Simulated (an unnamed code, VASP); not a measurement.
# SnS2 in two plane-wave programs, part 3 of 3

Aim: how closely do two programs agree when they are given the same cell, functional and k mesh? The cell is taken from a series of runs on this material, whose earlier steps may have relaxed, scaled, displaced or heated it; both programs get it as it stands.

VASP 6.6.1 and the unnamed code.

So far: The starting structure; VASP: zone-centre phonons, PBE with D3(BJ).

**3. The unnamed code: zone-centre phonons, PBE with D3(BJ)**

Level of this step: the unnamed code beside VASP: Kohn-Sham DFT, plane waves, PBE with D3(BJ) (unnamed code).

The unnamed code runs on its PAW soft_1 files.

The same cell, functional and mesh now go to the unnamed code, which takes its cutoff from its data sets.

File input.yaml:

```yaml
crystal:
  lattice:
    - [3.6669950406, 0.0, 0.0]
    - [-1.8334975203, 3.1757108607, 0.0]
    - [0.0, 0.0, 41.48001904]
  atoms:
    - { symbol: Sn, position: [0.0, 0.0, 0.2293098989] }
    - { symbol: S, position: [0.3333333333, 0.6666666667, 0.2649989266] }
    - { symbol: S, position: [0.6666666667, 0.3333333333, 0.193563521] }
    - { symbol: Sn, position: [0.0, 0.0, 0.3695326421] }
    - { symbol: S, position: [0.3333333333, 0.6666666667, 0.40527902] }
    - { symbol: S, position: [0.6666666667, 0.3333333333, 0.3338436143] }
  periodic: [true, true, false]
kpoints:
  mp_grid: { grid: [9, 9, 1] }
hamiltonian:
  xc: pbe
  dispersion: d3bj
  pseudopotentials: { kind: paw, paw: { folder: soft_1 } }
scf:
  occupations: { method: fixed }
output:
  eigenvalues: true
phonons:
  method: dfpt
```

Started as:

```
dft run input.yaml --threads 8 --pin off --max-ram 20480MiB --backend cpu --events-out ev --progress --plain --runs-dir out
```

Numbers of over 12 decimals in the logs are rounded to 6 here.

What it wrote:

```text
Warning: crystal.symmetry: narrowed to the stabiliser of the run's FFT grids — unitary ops 12 → 6. A phonons.method: dfpt run fills in the rows of the dynamical matrix that it does not solve by its symmetry operations, which is exact only for operations that map its FFT grids onto themselves: filled in by any other, the frequencies could depend on the order in which like atoms are typed, or, by more than the grids' own error, on where the crystal sits among the grids' points. Excluded: 6 operations. The run can therefore solve more perturbations, solve them on more k-points, or both, and cost more. [rest of the remark cut]
Engine: dft, aarch64-unknown-linux-gnu
Pseudopotentials: kind: paw
Pseudopotential: Sn, paw, valence charge 14, recommended cutoff 420 eV (normal), soft_1/Sn.paw
Pseudopotential: S, paw, valence charge 6, recommended cutoff 420 eV (normal), soft_1/S.paw
Functional definition: PBE
  parameter kappa = 0.804
  parameter beta = 0.066725
  exchange = pbe_x(kappa = kappa, mu = beta*pi^2/3)
  correlation = pbe_c(beta = beta)
Crystal: 6 atoms, lattice volume = 483.048 Å³
Basis set: ecut = 420 eV, 9415 PW (Γ), exchange–correlation on 50×50×576 points (8 copies of the dense FFT grid, shifted against one another)
Bands: 32, of which v1, the nominal top of the filled ones, is band 26 counted from 1 (25 counted from 0)
Symmetry: 12 space group operations
k-points: 25 of 81 (irreducible under 2 space group operations, time reversal used)
Non-local potential: Sn, projectors of the file, l = 0: 2, l = 1: 2, l = 2: 2, l = 3: 1
Non-local potential: S, projectors of the file, l = 0: 2, l = 1: 2, l = 2: 1
PAW form: soft (Blöchl's): semilocal exchange-correlation on the pseudo side does not see the compensation charge
PAW one-centre angular grid: Sn, 590 points (default); XC on 64 Gauss nodes
PAW one-centre angular grid: S, 110 points (default); XC on 64 Gauss nodes
Initial density: superposition of atomic densities (neutral atoms: chi_scale 0, normalization atom)
Initial wavefunctions: pseudopotential atomic-orbital guess
Functional: x = pbe(κ = 0.804, μ = 0.219515), c = pbe(β = 0.066725)
SCF iter   1: F=—  HF=-15661.734835 eV  |F-HF|=—  |Δ(HF+E_count)|=         —  Δρ=2.15e-2  dr2=3.56e0  ethr=3.10e-3  ⟨swp⟩=7.8  Hψ=4308  notcnv=0  defer=100
preconditioner: auto → Resta (q_TF=auto, 1.882 Å⁻¹)  ε∞=1.6  [insulator: Δε(μ)=2.043 eV  Ē_g=15.189 eV  n_scr=24 (ndim 8)  ℏωp=12.2 eV  f_vac=0.697  ε∞_Penn≈1.6  vacuum switching on, ρ_ref=1.7e-2 e/Å³]
SCF iter   2: F=—  HF=-15660.754972 eV  |F-HF|=—  |Δ(HF+E_count)|=   9.80e-1  Δρ=8.99e-3  dr2=3.47e-1  ethr=3.10e-3  ⟨swp⟩=4.7  Hψ=2146  notcnv=0  defer=100
SCF iter   3: F=—  HF=-15660.707778 eV  |F-HF|=—  |Δ(HF+E_count)|=   4.72e-2  Δρ=4.37e-3  dr2=6.24e-2  ethr=6.66e-4  ⟨swp⟩=4.1  Hψ=1386  notcnv=0  defer=100
SCF iter   4: F=—  HF=-15660.712550 eV  |F-HF|=—  |Δ(HF+E_count)|=   4.77e-3  Δρ=1.17e-3  dr2=2.26e-2  ethr=1.20e-4  ⟨swp⟩=3.9  Hψ=1706  notcnv=0  defer=100
SCF iter   5: F=—  HF=-15660.715530 eV  |F-HF|=—  |Δ(HF+E_count)|=   2.98e-3  Δρ=1.06e-3  dr2=4.22e-2  ethr=4.35e-5  ⟨swp⟩=4.4  Hψ=1389  notcnv=0  defer=100
SCF iter   6: F=—  HF=-15660.711045 eV  |F-HF|=—  |Δ(HF+E_count)|=   4.49e-3  Δρ=3.16e-4  dr2=3.08e-3  ethr=4.35e-5  ⟨swp⟩=3.1  Hψ=1006  notcnv=0  defer=100
SCF iter   7: F=—  HF=-15660.710919 eV  |F-HF|=—  |Δ(HF+E_count)|=   1.26e-4  Δρ=6.65e-5  dr2=2.57e-5  ethr=5.93e-6  ⟨swp⟩=3.1  Hψ=1228  notcnv=0  defer=100
SCF iter   8: F=—  HF=-15660.710954 eV  |F-HF|=—  |Δ(HF+E_count)|=   3.55e-5  Δρ=5.54e-5  dr2=1.99e-5  ethr=4.95e-8  ⟨swp⟩=3.7  Hψ=1840  notcnv=0  defer=100
SCF iter   9: F=—  HF=-15660.710961 eV  |F-HF|=—  |Δ(HF+E_count)|=   6.95e-6  Δρ=5.53e-5  dr2=1.38e-5  ethr=3.84e-8  ⟨swp⟩=3.0  Hψ=1638  notcnv=0  defer=100
SCF iter  10: F=—  HF=-15660.710956 eV  |F-HF|=—  |Δ(HF+E_count)|=   5.15e-6  Δρ=3.08e-5  dr2=5.14e-6  ethr=2.65e-8  ⟨swp⟩=2.6  Hψ=1430  notcnv=0  defer=100
SCF iter  11: F=—  HF=-15660.710954 eV  |F-HF|=—  |Δ(HF+E_count)|=   2.72e-6  Δρ=4.86e-6  dr2=1.58e-7  ethr=9.88e-9  ⟨swp⟩=2.4  Hψ=1435  notcnv=0  defer=100
SCF iter  12: F=—  HF=-15660.711044 eV  |F-HF|=—  |Δ(HF+E_count)|=   9.00e-5  Δρ=2.28e-6  dr2=5.52e-8  ethr=3.04e-10  ⟨swp⟩=3.9  Hψ=2071  notcnv=0  defer=100
SCF iter  13: F=—  HF=-15660.711044 eV  |F-HF|=—  |Δ(HF+E_count)|=   1.43e-8  Δρ=2.47e-7  dr2=6.72e-10  ethr=1.06e-10  ⟨swp⟩=2.4  Hψ=1478  notcnv=0  defer=100
SCF iter  14: F=—  HF=-15660.711044 eV  |F-HF|=—  |Δ(HF+E_count)|=  5.28e-10  Δρ=1.27e-7  dr2=1.14e-10  ethr=1.29e-12  ⟨swp⟩=4.0  Hψ=2003  notcnv=0  defer=100
SCF iter  15: F=-15660.711044 eV  HF=-15660.711044 eV  |F-HF|=2.04e-10  |Δ(HF+E_count)|=  2.36e-11  Δρ=9.60e-8  dr2=7.42e-11  ethr=1.00e-12  ⟨swp⟩=32.6  Hψ=9928  notcnv=0
SCF 1 converged in 15 iterations: F = -15660.711044 eV  dr2 = 7.42e-11
  greatest PAW one-centre occupation: 0.993 electrons in one spin orbital (limit 2), on the Sn atom at site 3 (counted from 0), in its partial waves of l = 2
DFPT response loops at Γ: preconditioner auto → none (the input reference at scf.mixing.eps_inf says where Resta's filter doesn't serve); β = 0.50; Broyden in place of MSR1
SCF converged after 15 iterations
Free energy (F): -15660.711044 eV
Harris-Foulkes:  -15660.711044 eV  (|F-HF|=2.04e-10)
Internal energy: -15660.711044 eV  (E = F + TS)
E sigma→0 (E₀):  -15660.711044 eV
Fermi energy:    -6.750244 eV
--- Per-component energies (eV) ---
  E_band       = -918.615040
  E_kinetic    = 757.744457
  E_local      = -145642.859256  (includes V_loc(G=0)·N_el)
  E_nonlocal   = 428.772375
  E_hartree    = 72359.357853
  E_xc         = -604.563647
  E_vxc        = -488.037337  (∫ρ·V_xc dr)
  E_paw        = -11178.211927  (= ΣΔE_a)
  E_vpaw       = -692.952312  (= ΣTr[D̂ρ^β])
  E_aug_tail   = 0.000588  (compensation charges beyond the density's cutoff)
  E_ewald      = 68220.715289
  E_disp       = -1.666775  (pairwise vdW)
  E_smearing   = -0.000000  (= −TS)
  E_closure    = -0.000000  (closes the sum)
  Σ components = -15660.711044   (vs F -15660.711044, Δ=0.00e0)
--- Band table (eV; the first three rows and the last of 25) ---
  k-point 0: bands = [... 22 lower, -6.9224, -6.9224, -6.8476, -6.8476, -4.5512, -3.9030, -2.9496, -2.9141, ... 2 higher]
  k-point 1: bands = [... 22 lower, -7.3544, -6.9514, -6.8496, -6.7502, -4.0038, -3.7517, -2.3607, -2.2909, ... 2 higher]
  k-point 2: bands = [... 22 lower, -7.6793, -6.9384, -6.9109, -6.7636, -4.1956, -3.8850, -1.9900, -1.7175, ... 2 higher]
  k-point 24: bands = [... 22 lower, -8.0767, -7.6536, -7.0412, -6.9654, -4.1383, -3.9526, -1.2682, -0.9857, ... 2 higher]
--- Phonons (Γ-DFPT): 12 representative perturbations + reference, on 25 of 81 k-points (Σ response iterations 48) ---
  ASR residual: 1.839e-4 → 0.000e0 eV/Å²; symmetrization residual: 1.717e-5 eV/Å²
  The last average, over the group as it would stand without the narrowing to the FFT grids, took up to 2.360e-6 eV/Å² of the zone centre's force constants
  pairwise dispersion correction: d3bj (s6 = 1.0, s8 = 0.7875, a1 = 0.4289, a2_bohr = 4.4407), with the weights of each atom's references fixed at the reference crystal's, and the forces and stress that the weights' published response gives there kept as a pressure on the atom's counted neighbours (hamiltonian.dispersion)
  ASR residual per site (eV/Å²): 1.80e-4 6.68e-5 8.76e-5 1.84e-4 9.09e-5 6.64e-5
  Γ frequencies (cm⁻¹): 0.00 0.00 0.00 20.79 20.79 32.38 191.36 191.36 195.12 195.12 200.91 200.91 210.42 210.42 301.41 304.48 349.52 351.35
  non-analytic LO–TO correction: not included (Born effective charges unavailable; polar crystals: no LO–TO splitting at Γ)
```

The job ended after 70 s (8 threads of Arm Neoverse V2, shared host; peak memory 2.1 GiB).

The column dr2 measures how far the density is from self-consistency, as an energy; F and HF (Harris–Foulkes) agree once it is small.

**4. Comparison**

Known differences besides the potentials themselves: fixed occupations in the unnamed code, narrow Gaussian smearing in VASP; the unnamed code cuts the interaction across the vacuum, VASP repeats the sheet with a dipole correction (LDIPOL); the cutoff is 420 eV in the unnamed code and 500 eV in VASP; the unnamed code takes the dispersion share of the force constants at frozen C6 weights, VASP differentiates the full forces; VASP uses finite displacements, the unnamed code perturbation theory. Total energies have different zeros and are not compared.

The two programs side by side:

| quantity | unnamed code | VASP | difference |
| --- | --- | --- | --- |
| optical mode 1 to 2 (cm⁻¹) | 20.8 | 23.3 | -2.5 |
| optical mode 3 (cm⁻¹) | 32.4 | 32.4 | 0.0 |
| optical mode 4 to 5 (cm⁻¹) | 191.4 | 190.2 | +0.63 % |
| optical mode 6 to 7 (cm⁻¹) | 195.1 | 193.8 | +0.66 % |
| optical mode 8 to 9 (cm⁻¹) | 200.9 | 199.6 | +0.64 % |
| optical mode 10 to 11 (cm⁻¹) | 210.4 | 209.1 | +0.62 % |
| optical mode 12 (cm⁻¹) | 301.4 | 301.6 | -0.05 % |
| optical mode 13 (cm⁻¹) | 304.5 | 304.6 | -0.05 % |
| optical mode 14 (cm⁻¹) | 349.5 | 350.5 | -0.29 % |
| optical mode 15 (cm⁻¹) | 351.4 | 352.4 | -0.30 % |

Modes are paired by rising frequency, not by their patterns, so a pair may set unlike modes beside each other; they are those without the splitting of longitudinal modes. Where the cell holds vacuum, a pressure given here is an average over it and none of the material.

**5. Outcome**

```
r.m.s. difference of the optical zone-centre modes, each program's sorted by frequency (zone-centre phonons, PBE with D3(BJ)) : 1.4 cm⁻¹
difference in optical mode 6 to 7 (zone-centre phonons, PBE with D3(BJ))                                                      : +0.7 %
```

**Reading.** The r.m.s. difference of the optical zone-centre modes, each program's sorted by frequency is 1.4 cm⁻¹ (zone-centre phonons, PBE with D3(BJ)). Among the rows given in per cent, the largest difference of the zone-centre phonons, PBE with D3(BJ) pair is in optical mode 6 to 7, +0.7 %. How closely two codes agree says nothing of how well the functional describes the real material.

[Lines on the potential files, build, host, timing and source positions are cut from VASP's logs without a mark.]

[Logs are printed without paths, hosts, clocks, repeated set-up lines and the standing remarks that a program may print on its own settings, such as how far it seeks lower states.]

[Hosts, paths, dates, database ids (printed as entryN), source tags and the programs' standing remarks are cut or masked in the printed files.]

[VASP runs that did not converge can be left out without a line of their own.]
